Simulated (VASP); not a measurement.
A run of VASP 6.6.1 is set up as follows.

File INCAR:

```
SYSTEM = MoS2
  ALGO = Normal
  DIPOL = 0.5 0.5 0.500
  EDIFF = 1E-7
  EDIFFG = -0.005
  ENCUT = 600
  GGA = PE
  IBRION = 2
  IDIPOL = 3
  ISIF = 3
  ISMEAR = -1
  LASPH = .TRUE.
  LCHARG = .FALSE.
  LDIPOL = .TRUE.
  LREAL = .FALSE.
  LWAVE = .FALSE.
  NELM = 100
  NSW = 80
  PREC = Accurate
  SIGMA = 0.02
```

Contents of KPOINTS:

```
k-points
0
G
  12 12 1
  0 0 0
```

File POSCAR:

```
MoS2
1.0
    3.4681845800      0.0000000000      0.0000000000
   -1.7340922900      3.0035359513      0.0000000000
    0.0000000000      0.0000000000     18.0000000000
Mo S
1 2
Direct
    0.3333333333      0.6666666667      0.5000000000
    0.6666666667      0.3333333333      0.5940627489
    0.6666666667      0.3333333333      0.4059372511
```

Potentials or basis: VASP PAW PBE potentials, release 64 (Mo_sv, S).

Command:

```console
$ cat potpaw_PBE.64/Mo_sv/POTCAR potpaw_PBE.64/S/POTCAR > POTCAR
$ mpirun -np 1 vasp_std > vasp.out
```

**Question.** Estimate the relaxed cell.

**Answer.** a = 3.185 Å, b = 3.185 Å, c = 16.955 Å, α = 90.00°, β = 90.00°, γ = 120.00°.

**Question.** What does it give for the space group after relaxing (to 0.05 Å)?

**Answer.** P-6m2 (No. 187).

**Question.** Estimate the band gap on the k mesh.

**Answer.** 1.66 eV, indirect (least direct gap 1.68 eV).

The path:
```tsv
step	energy change (eV)	largest force (eV/Å)	pressure (GPa)	volume (Å³)
1	0.0000	2.7317	-7.57	187.50
2	1.5319	8.8210	26.48	118.27
3	-1.2013	0.0805	-1.13	153.76
4	-1.2079	0.2898	-0.58	152.28
5	-1.2088	0.3978	-0.29	151.54
6	-1.2401	0.0028	0.04	148.75
7	-1.2401	0.0105	0.02	148.84
8	-1.2401	0.0179	0.02	148.90
9	-1.2401	0.0077	-0.05	149.06
10	-1.2401	0.0100	-0.01	148.95
11	-1.2401	0.0014	0.00	148.91
```

Caveat: the volume moved by over 15 % at a fixed basis, so the end points are rough.

Run time: the PBE cell relaxation behind this (3 atoms in its input) took 6.6 min of wall time on one MPI rank of Intel Xeon 6975P-C (Granite Rapids). The host was shared with other jobs.

Checking the settings:

A setting needs another look in the VASP run above. ISIF = 3 relaxes the whole cell, including the vector across the vacuum. That length has no physical value to relax to, so the relaxed volume means nothing, and if the vacuum shrinks the periodic images begin to interact. Only the in-plane vectors should relax.

The run was repeated with this line in the INCAR, and nothing else changed:

```
LATTICE_CONSTRAINTS = .TRUE. .TRUE. .FALSE.
```

|  | first run | second run |
| --- | --- | --- |
| length of the vector across the vacuum (Å) | 16.955 | 18.000 |
| relaxed length of the first cell vector (Å) | 3.185 | 3.184 |
| relaxed length of the second cell vector (Å) | 3.185 | 3.184 |
| gap on the k mesh (eV) | 1.66 | 1.66 |

The first run's third vector and volume are artefacts of the relaxation. The in-plane vectors agree to 0.002 Å, so those stand.

Both runs used VASP 6.6.1, the later one in a build with local bug fixes that don't change this comparison. The second took 5.3 min on one core of an Intel Xeon 6975P-C, on a shared host.
